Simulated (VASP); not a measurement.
# MgO (P6_3/mmc) in VASP: single point with LDA

Aim: the single point of MgO with LDA.

All numbers are computed with VASP 6.6.1; they aren't measurements. Logs are shortened: lines on timing, memory, paths and dates and some standing lists are left out, and cuts for length are marked.

**1. The cell of the first run**

The structure is hexagonal, space group P6_3/mmc (No. 194). Conventional cell: a = 3.484 Å, b = 3.484 Å, c = 4.185 Å, α = 90.00°, β = 90.00°, γ = 120.00°. Within 2.7 Å of Mg (site symmetry -6m2) lie 5 O at 2.01 to 2.09 Å. Within 2.7 Å of O (site symmetry -6m2) lie 5 Mg at 2.01 to 2.09 Å.

**2. Single point, LDA**

Input file INCAR:

```
SYSTEM = MgO
PREC = Accurate ; ENCUT = 600
EDIFF = 1E-6 ; ISMEAR = 0
SIGMA = 0.01 ; LREAL = .False.
LASPH = .True. ; NELM = 120
ALGO = Normal ; ISIF = 2
LWAVE = .False. ; LCHARG = .False.
GGA = CA ; NBANDS = 24
GGA_COMPAT = .False.
```

Input file KPOINTS:

```
Automatic mesh
0
Gamma
  12 12 6
  0 0 0
```

Input file POSCAR:

```
MgO
1.0
    3.4840780556      0.0000000000      0.0000000000
   -1.7420390278      3.0173001049      0.0000000000
    0.0000000000      0.0000000000      4.1853174871
Mg O
2 2
Direct
    0.6666666667      0.3333333333      0.7500000000
    0.3333333333      0.6666666667      0.2500000000
    0.6666666667      0.3333333333      0.2500000000
    0.3333333333      0.6666666667      0.7500000000
```

Potentials or basis: VASP PAW LDA potentials, release 64 (Mg_sv, O).

Run with:

```bash
> cat potpaw_LDA.64/Mg_sv/POTCAR potpaw_LDA.64/O/POTCAR > POTCAR
> mpirun -np 1 vasp_std > vasp.out
```

OUTCAR:

```text
SYSTEM = MgO
   PREC = Accurate
   ENCUT = 600
   EDIFF = 1E-6
   ISMEAR = 0
   LREAL = .False.
   LASPH = .True.
   NELM = 120
   ISIF = 2
   GGA = CA

 ion  position               nearest neighbor table
   1  0.667  0.333  0.750-   4 2.01   4 2.01   4 2.01   3 2.09   3 2.09
   2  0.333  0.667  0.250-   3 2.01   3 2.01   3 2.01   4 2.09   4 2.09
   3  0.667  0.333  0.250-   2 2.01   2 2.01   2 2.01   1 2.09   1 2.09
   4  0.333  0.667  0.750-   1 2.01   1 2.01   1 2.01   2 2.09   2 2.09

  LATTYP: Found a hexagonal cell.
 ALAT       =     3.4840780556
 C/A-ratio  =     1.2012697248

  Lattice vectors:

 A1 = (   3.4840780556,   0.0000000000,   0.0000000000)
 A2 = (  -1.7420390278,   3.0173001049,   0.0000000000)
 A3 = (   0.0000000000,   0.0000000000,   4.1853174871)

Analysis of symmetry for initial positions (statically):
=====================================================================
 Subroutine PRICEL returns:
 Original cell was already a primitive cell.

 Routine SETGRP: Setting up the symmetry group for a
 hexagonal supercell.

 Subroutine GETGRP returns: Found 24 space group operations
 (whereof 12 operations were pure point group operations)
 out of a pool of 24 trial point group operations.

The static configuration has the point symmetry D_3d.
 The point group associated with its full space group is D_6h.

Analysis of symmetry for dynamics (positions and initial velocities):
=====================================================================
 Subroutine PRICEL returns:
 Original cell was already a primitive cell.

 Routine SETGRP: Setting up the symmetry group for a
 hexagonal supercell.

 Subroutine GETGRP returns: Found 24 space group operations
 (whereof 12 operations were pure point group operations)
 out of a pool of 24 trial point group operations.

The dynamic configuration has the point symmetry D_3d.
 The point group associated with its full space group is D_6h.

 Subroutine INISYM returns: Found 24 space group operations
 (whereof 12 operations are pure point group operations),
 and found     1 'primitive' translations

----------------------------------------------------------------------------------------

                                     Primitive cell

  volume of cell :      43.9982

  direct lattice vectors                    reciprocal lattice vectors
     3.484078056  0.000000000  0.000000000     0.287019976  0.165711060  0.000000000
[... 84 lines left out ...]
   ISPIN  =      1    spin polarized calculation?
   LNONCOLLINEAR =      F non collinear calculations
   LSORBIT =      F    spin-orbit coupling
   LASPH  =      T    aspherical Exc in radial PAW
   ENCUT  =  600.0 eV  44.10 Ry    6.64 a.u.   6.96  6.96  8.36*2*pi/ulx,y,z
   NELM   =    120;   NELMIN=  2; NELMDL= -5     # of ELM steps
   EDIFF  = 0.1E-05   stopping-criterion for ELM
   LREAL  =      F    real-space projection
   EDIFFG = 0.1E-04   stopping-criterion for IOM
   NSW    =      0    number of steps for IOM
   IBRION =     -1    ionic relax: 0-MD 1-quasi-New 2-CG
   NFREE  =      0    steps in history (QN), initial steepest desc. (CG)
   ISIF   =      2    stress and relaxation
   ISYM   =      2    0-nonsym 1-usesym 2-fastsym
   POTIM  = 0.5000    time-step for ionic-motion
   TEBEG  =    0.0;   TEEND  =   0.0 temperature during run
   PSTRESS=    0.0 pullay stress
   NELECT =      32.0000    total number of electrons
   NUPDOWN=      -1.0000    fix difference up-down
   EMIN   =  10.00;   EMAX   =-10.00  energy-range for DOS
   EFERMI =   0.00;   METHOD = LEGACY
   ISMEAR =     0;   SIGMA  =   0.01  broadening in eV -4-tet -1-fermi 0-gaus
   EFERMI_NEDOS =   21; number of points for ismear=-14 and -15
   IALGO  =     38    algorithm
   IMIX   =      4    mixing-type and parameters
     AMIX     =   0.40;   BMIX     =  1.00
     AMIX_MAG =   1.60;   BMIX_MAG =  1.00
  volume/ion in A,a.u.               =      11.00        74.23
  Fermi-wavevector in a.u.,A,eV,Ry     =   1.472244  2.782138 29.490674  2.167503
  Thomas-Fermi vector in A             =   2.587282
   LORBIT       =      0    0 simple, 1 ext, 2 COOP (PROOUT), +10 PAW based schemes
   GGA     = CA    functional components
   LHFCALC =     F    Hartree Fock is set to
   AEXX    =    0.0000 exact exchange contribution
   IVDW    =     0    specifies the selected vdW correction
   LEPSILON=     F    determine dielectric tensor
   LRPA    =     F    only Hartree local field effects (RPA)
 non-spin polarized calculation
 Gauss-broadening in eV      SIGMA  =   0.01
  energy-cutoff  :      600.00
  volume of cell :       44.00
 maximum number of plane-waves:      1490
 NGX is ok and might be reduce to    28
   NGX = 13   NGY = 13   NGZ = 17

 number of electron      31.9999998 magnetization

 Free energy of the ion-electron system (eV)
  ---------------------------------------------------
  ext. energy  EPLUGINS =         0.00000000
  ---------------------------------------------------
  free energy    TOTEN  =       -26.16402398 eV

  energy without entropy =      -26.16402398  energy(sigma->0) =      -26.16402398

 E-fermi :   1.5048     XC(G=0): -10.8894

 val. band max:        1.4308992739   @ k =   0.0000   0.0000   0.0000
 cond. band min:       4.7726618237   @ k =   0.0000   0.0000   0.0000
 fundamental gap:      3.3417625498
 Fermi energy:         1.5047612666

 k-point     1 :       0.0000    0.0000    0.0000
  band No.  band energies     occupation
      1     -69.8718      2.00000
      2     -69.8579      2.00000
      3     -37.4091      2.00000
      4     -37.3865      2.00000
      5     -37.3865      2.00000
      6     -37.3580      2.00000
[... 637 lines left out ...]
     23      15.3905      0.00000
     24      15.6552      0.00000

 [... further k-points ...]
[... 5 lines left out ...]
  --------------------------------------------------------------------------------------
  -------------------------------------------------------------------------------------
  Total       -0.9851464     -0.9851464     -1.1556483      0.0000000      0.0000000      0.0000000
  in kB      -35.8737341    -35.8737341    -42.0824943      0.0000000      0.0000000      0.0000000
  external PRESSURE =     -37.9433208 kB  Pullay stress =       0.0000000 kB

 VOLUME and BASIS-vectors are now :
 -----------------------------------------------------------------------------
  energy-cutoff  :      600.00
  volume of cell :       44.00
      direct lattice vectors                 reciprocal lattice vectors
     3.484078056  0.000000000  0.000000000     0.287019976  0.165711060  0.000000000
    -1.742039028  3.017300105  0.000000000     0.000000000  0.331422121  0.000000000
     0.000000000  0.000000000  4.185317487     0.000000000  0.000000000  0.238930500

 POSITION                                       TOTAL-FORCE (eV/Angst)
 -----------------------------------------------------------------------------------
      1.74204      1.00577      3.13899         0.000000      0.000000     -0.000000
     -0.00000      2.01153      1.04633        -0.000000      0.000000      0.000000
      1.74204      1.00577      1.04633        -0.000000      0.000000     -0.000000
     -0.00000      2.01153      3.13899         0.000000     -0.000000     -0.000000
 -----------------------------------------------------------------------------------
    total drift:                               -0.000000     -0.000000     -0.000000

  FREE ENERGIE OF THE ION-ELECTRON SYSTEM (eV)
  ---------------------------------------------------
  free  energy   TOTEN  =       -26.1640239785 eV

  energy  without entropy=      -26.1640239785  energy(sigma->0) =      -26.16402398
```

It took 60 s on 1 thread of Intel Xeon Platinum 8259CL at 2.50GHz (Skylake/Cascade Lake), shared host; peak memory 0.2 GiB.

What came out:

```
Free energy            : -26.1640 eV
Pressure               : -3.8 GPa
Band gap on the k mesh : 3.34 eV
```

Stress tensor (GPa, compression positive):
```
-3.59  0.00  0.00
 0.00 -3.59  0.00
 0.00  0.00 -4.21
```

Caveat: the cutoff is under 1.25 times the usual one of these potentials, so pressure, stress and relaxed cells hold a basis-set (Pulay) error; the cell stands under tension. A k mesh can miss the band edges.

A second look at the settings:

There is a fault in the input of the VASP run above. ENCUT = 600 eV leaves little margin over the default cutoff (ENMAX) of the Mg_sv potential. An incomplete basis shows most in the stress, where it acts as a false pressure (Pulay stress), and so also in a relaxed cell. The usual choice for stresses is about 1.3 times the largest ENMAX.

So the calculation was run again with this line in the INCAR, all else as before:

```
ENCUT = 650
```

|  | first run | second run |
| --- | --- | --- |
| pressure (GPa) | -3.79 | -4.11 |
| gap on the k mesh (eV) | 3.34 | 3.34 |

With the change the pressure falls by 0.32 GPa. As far as this setting goes, the second run's values are the better ones. The other settings and the input cell are as before, and weren't tested.

Both runs used VASP 6.6.1, the later one in a build with local bug fixes that don't change this comparison. The second took 85 s on one core of an Intel Xeon Platinum 8375C, on a shared host.
